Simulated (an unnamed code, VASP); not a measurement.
# TiTe2: VASP beside the unnamed code, part 3 of 3

Wanted: the spread between two codes on one cell, functional and k mesh. The cell is taken from a series of runs on this material, whose earlier steps may have relaxed, scaled, displaced or heated it; both programs get it as it stands.

VASP 6.6.1 and the unnamed code.

So far: Starting point; the unnamed code: zone-centre phonons, PBE, pair 1; VASP: zone-centre phonons, PBE, pair 1; Side by side.

## (5) the unnamed code: zone-centre phonons, PBE, pair 2

Level of this step: the unnamed code beside VASP: Kohn-Sham DFT, plane waves, PBE (unnamed code).

Second derivatives magnify differences that forces hide, and they need a tight electronic threshold.

The cell is taken from a series of runs on this material, whose earlier steps may have relaxed, scaled, displaced or heated it; both programs get it as it stands.

File input.yaml:

```yaml
crystal:
  lattice:
    - [3.7915277833, 0.0, 0.0]
    - [-1.8957638916, 3.2510488906, 0.0]
    - [0.0, 0.0, 30.424]
  atoms:
    - { symbol: Ti, position: [0.0, 0.0, 0.328687878] }
    - { symbol: Te, position: [0.3341590914, 0.6683181828, 0.3856699241] }
    - { symbol: Te, position: [0.6658409086, 0.3316818172, 0.2717058319] }
  periodic: [true, true, false]
kpoints:
  mp_grid: { grid: [12, 12, 1] }
hamiltonian:
  xc: pbe
  pseudopotentials: { kind: paw, paw: { folder: soft_1 } }
scf:
  occupations: { method: methfessel_paxton, width: 0.2 }
output:
  eigenvalues: true
phonons:
  method: dfpt
```

The run is started by

```bash
$ dft run input.yaml --threads 8 --pin off --max-ram 16384MiB --backend cpu --events-out ev --progress --plain --runs-dir out
```

Numbers of over 12 decimals in the logs are rounded to 6 here.

Log:

```text
[...]
Crystal: 3 atoms, lattice volume = 375.020 Å³
Basis set: ecut = 420 eV, 7361 PW (Γ), exchange–correlation on 54×54×432 points (8 copies of the dense FFT grid, shifted against one another)
Bands: 27, of which v1, the nominal top of the filled ones, is band 22 counted from 1 (21 counted from 0)
Symmetry: 4 space group operations
[...]
k-point 2: bands = [... 18 lower, -6.3708, -6.0264, -5.7040, -5.0990, -4.4913, -3.6466, -3.4815, -2.5558, ... 1 higher]
  k-point 42: bands = [... 18 lower, -7.5154, -7.1368, -7.0814, -6.4587, -3.9930, -3.7569, -3.5538, -2.8794, ... 1 higher]
[...]
ASR residual: 6.104e-5 → 0.000e0 eV/Å²; symmetrization residual: 4.023e-5 eV/Å²
[...]
ASR residual per site (eV/Å²): 6.10e-5 2.81e-5 2.01e-5
  Γ frequencies (cm⁻¹): 0.00 0.00 0.00 92.24 92.36 133.41 149.80 151.42 258.70
[...]
[key lines of the parts left out:]
SCF converged after 12 iterations
Free energy (F): -16461.849133 eV
Fermi energy:    -4.858309 eV
```

It took 29 s on 8 threads of AMD EPYC 9B45 (Zen 5), shared host; peak memory 2.1 GiB.

## (6) VASP: zone-centre phonons, PBE, pair 2

The same cell, functional, mesh and smearing now go to VASP, with its own data sets.

File INCAR:

```
SYSTEM = TiTe2
PREC = Accurate
ENCUT = 500
EDIFF = 1E-08
NELM = 120
ISMEAR = 1
SIGMA = 0.2
LREAL = .FALSE.
ALGO = Normal
GGA = PE
NBANDS = 18
LASPH = .TRUE.
LORBIT = 11
LWAVE = .FALSE.
LCHARG = .FALSE.
ISIF = 2
LDIPOL = .TRUE.
IDIPOL = 3
DIPOL = 0.5 0.5 0.329
LVHAR = .TRUE.
IBRION = 8
GGA_COMPAT = .FALSE.
NELMDL = -8
KPAR = 2
```

File POSCAR:

```
TiTe2
1.0
    3.7915277833      0.0000000000      0.0000000000
   -1.8957638916      3.2510488906      0.0000000000
    0.0000000000      0.0000000000     30.4240000000
Ti Te
1 2
Direct
    0.0000000000      0.0000000000      0.3286878780
    0.3341590914      0.6683181828      0.3856699241
    0.6658409086      0.3316818172      0.2717058319
```

File KPOINTS:

```
Automatic mesh
0
Gamma
12 12 1
0 0 0
```

PAW data sets: Ti_sv and Te (PBE family, release 64).

The run is started by

```bash
$ mpirun -np 2 vasp_std
```

Log:

```text
[... set-up lines as in an earlier step ...]
 entering main loop
       N       E                     dE             d eps       ncg     rms          rms(c)
DAV:   1     0.148346598391E+03    0.14835E+03   -0.99797E+03  1892   0.943E+02
DAV:   2     0.133144099379E+01   -0.14702E+03   -0.14453E+03  2042   0.219E+02
DAV:   3    -0.173885902726E+02   -0.18720E+02   -0.18607E+02  2844   0.712E+01
DAV:   4    -0.184817482998E+02   -0.10932E+01   -0.10882E+01  2108   0.169E+01
[...]
DAV:  30    -0.161851548807E+02   -0.13792E-06   -0.65345E-10  1394   0.135E-04    0.111E-04
DAV:  31    -0.161851549364E+02   -0.55762E-07    0.87921E-12  1250   0.145E-04    0.327E-05
DAV:  32    -0.161851549447E+02   -0.82300E-08    0.66711E-10  1024   0.525E-05
   1 F= -.16185155E+02 E0= -.16186487E+02  d E =0.399619E-02
 Linear response reoptimize wavefunctions to high precision
DAV:   1    -0.161851549470E+02   -0.23251E-08    0.72464E-10  1226   0.236E-05
DAV:   2    -0.161851549470E+02    0.18190E-11    0.75064E-10   986   0.885E-06
 Linear response DOF=           6
 Linear response progress:
[...]
RMM:  12    -0.414863887372E-01    0.78558E-07    0.72061E-09  4124   0.335E-04    0.267E-05
RMM:  13    -0.414864023043E-01   -0.13567E-07   -0.12668E-07  4211   0.193E-04    0.107E-05
RMM:  14    -0.414864006702E-01    0.16342E-08   -0.41433E-08  4194   0.111E-04    0.839E-06
 first order change of Fermi-energy  -0.23712E-02
 force on displaced ion       2 direction 2 :  -0.000  -2.846  -0.069
 Linear response progress:
  Degree of freedom:   6/  6
       N       E                     dE             d eps       ncg     rms          rms(c)
RMM:   1    -0.106584157129E+00   -0.10658E+00   -0.71880E-02  3313   0.218E+00
RMM:   2    -0.795394147980E-01    0.27045E-01   -0.23424E-02  3272   0.554E-01    0.268E-01
RMM:   3    -0.749812199672E-01    0.45582E-02   -0.15909E-02  3161   0.458E-01    0.163E-01
RMM:   4    -0.736392708267E-01    0.13419E-02   -0.19469E-03  2973   0.284E-01    0.859E-02
[...]
RMM:  28    -0.739430640441E-01   -0.15634E-07   -0.74212E-08  2656   0.226E-05    0.460E-07
RMM:  29    -0.739430722903E-01   -0.82462E-08   -0.34372E-07  2598   0.224E-05    0.309E-07
RMM:  30    -0.739430741042E-01   -0.18139E-08   -0.93621E-08  2222   0.222E-05    0.286E-07
 first order change of Fermi-energy   0.26987E+00
 force on displaced ion       2 direction 3 :  -0.000  -0.070  -2.658
 Linear response finished
```

From OUTCAR (step 6):

```text
  Total       -0.3477420     -0.0893946      0.0185920     -0.0000000     -0.0000384     -0.0000000
  in kB       -1.4856403     -0.3819160      0.0794298     -0.0000000     -0.0001642     -0.0000000
  external PRESSURE =      -0.5960422 kB  Pullay stress =       0.0000000 kB

 POSITION                                       TOTAL-FORCE (eV/Angst)
 -----------------------------------------------------------------------------------
      0.00000      0.00000     10.00000        -0.000000     -0.000000      0.000000
      0.00000      2.17274     11.73362         0.000000      0.000034      0.009064
      1.89576      1.07831      8.26638        -0.000000     -0.000034     -0.009064
 -----------------------------------------------------------------------------------
    total drift:                                0.000000      0.000000     -0.000072

[... 2 further parts left out ...]
```

## (7) Side by side

What differs besides the data sets and the points named for the pairs above, as far as they apply: the data sets hold 44 valence electrons in the unnamed code (on its PAW soft_1 files) and 24 in VASP. Total energies have different zeros and are not compared.

Both answers:

```csv
quantity,unnamed code,VASP,difference
frequency 9 of the sorted lists (cm⁻¹),258.7,388.8,-130.1
```

That frequency is where the two lists differ most. Here are all the zone-centre modes by rising frequency (cm⁻¹; imaginary ones negative). Three are rigid translations and should lie at zero:

```csv
program,modes
unnamed code,"0.0, 0.0, 0.0, 92.2, 92.4, 133.4, 149.8, 151.4, 258.7"
VASP,"-101.2, -0.4, -0.2, 92.3, 92.4, 133.4, 150.1, 151.4, 388.8"
```

Not compared: the zone-centre modes one by one (VASP has an acoustic mode far from zero). Where the cell holds vacuum, a pressure given here is an average over it and none of the material.

## (8) What came out

```json
{
  "difference in frequency 9 of the sorted lists (zone-centre phonons, PBE, pair 1)": "-130 cm⁻¹",
  "difference in frequency 9 of the sorted lists (zone-centre phonons, PBE, pair 2)": "-130 cm⁻¹"
}
```

What this shows: The difference in frequency 9 of the sorted lists is -130 cm⁻¹ (zone-centre phonons, PBE, pair 1). The data sets hold unlike numbers of valence electrons (44 in the unnamed code and 24 in VASP), so part of the differences may come from the potentials. What causes the difference of the zone-centre phonons, PBE, pair 1 pair stays open here. What causes the difference of the zone-centre phonons, PBE, pair 2 pair stays open here. 1 further pair of this series is not shown here. Such differences can come from data sets, numerical settings and the points named under the comparisons, not from the functional's error against experiment.

## Rerun: the dipole correction in a response run

Step 3, named below, is in an earlier part.

The input of VASP's phonon run in step 3 combines linear response (IBRION = 8) with the dipole correction (LDIPOL). VASP doesn't warn of that, but in this version the combination can spoil the modes that move atoms along the normal. The modes show it: a free slab can be moved in any direction at no cost, so three of them must be zero, yet only two lie within 10 cm⁻¹ of zero.

The rerun leaves the dipole correction out. Changes to INCAR:

```diff
-LDIPOL = .TRUE.
-IDIPOL = 3
-DIPOL = 0.5 0.5 0.329
-LVHAR = .TRUE.
-KPAR = 2
+KPAR = 8
```

KPAR shares the k points among the ranks. Before and after:

| run | LDIPOL |
| --- | --- |
| first run | on |
| rerun | off |
| finite displacements | on |

The modes in cm⁻¹, with imaginary ones negative and each column sorted, so that a row need not be the same vibration throughout:

| no. | first run | rerun | finite displacements |
| --- | --- | --- | --- |
| 1 | -101.4 | -0.1 | -0.1 |
| 2 | -0.1 | -0.1 | -0.1 |
| 3 | -0.1 | -0.1 | 0.0 |
| 4 | 92.4 | 92.4 | 92.3 |
| 5 | 92.4 | 92.4 | 92.3 |
| 6 | 133.9 | 133.9 | 134.0 |
| 7 | 155.6 | 155.3 | 155.2 |
| 8 | 155.6 | 155.3 | 155.2 |
| 9 | 391.8 | 261.8 | 261.8 |

Finite displacements (IBRION = 6) are an independent check, and do work with the dipole correction. Row by row, the rerun and that check differ by at most 0.1 cm⁻¹. The first run was on 2 MPI ranks of Intel Xeon Platinum 8488C (Sapphire Rapids), shared host. The new runs used another build of VASP 6.6.1, on 8 MPI ranks of AMD EPYC (Zen 3) in a virtual machine, shared host.

Other runs of this study shared this setting, and were rerun too (modes are numbered from the lowest):

| run | quantity | first | rerun |
| --- | --- | --- | --- |
| PBE phonon run, first cell vector 3.792 Å (step 6) | mode 1 (cm⁻¹) | -101.2 | -0.4 |
|  | mode 9 (cm⁻¹) | 388.8 | 258.7 |

Row by row, the first run and the rerun differ most at no. 1 (-101.4 against -0.1 cm⁻¹) and no. 9 (391.8 against 261.8 cm⁻¹). These values supersede the first ones. Other numbers and conclusions above still rest on the first settings, and may be off too.

[Lines on the potential files, build, host, timing and source positions are cut from VASP's logs without a mark.]

[Logs are printed without paths, hosts, clocks, repeated set-up lines and the standing remarks that a program may print on its own settings, such as how far it seeks lower states.]

[Hosts, paths, dates, database ids (printed as entryN), source tags and the programs' standing remarks are cut or masked in the printed files.]

[VASP runs that did not converge can be left out without a line of their own.]
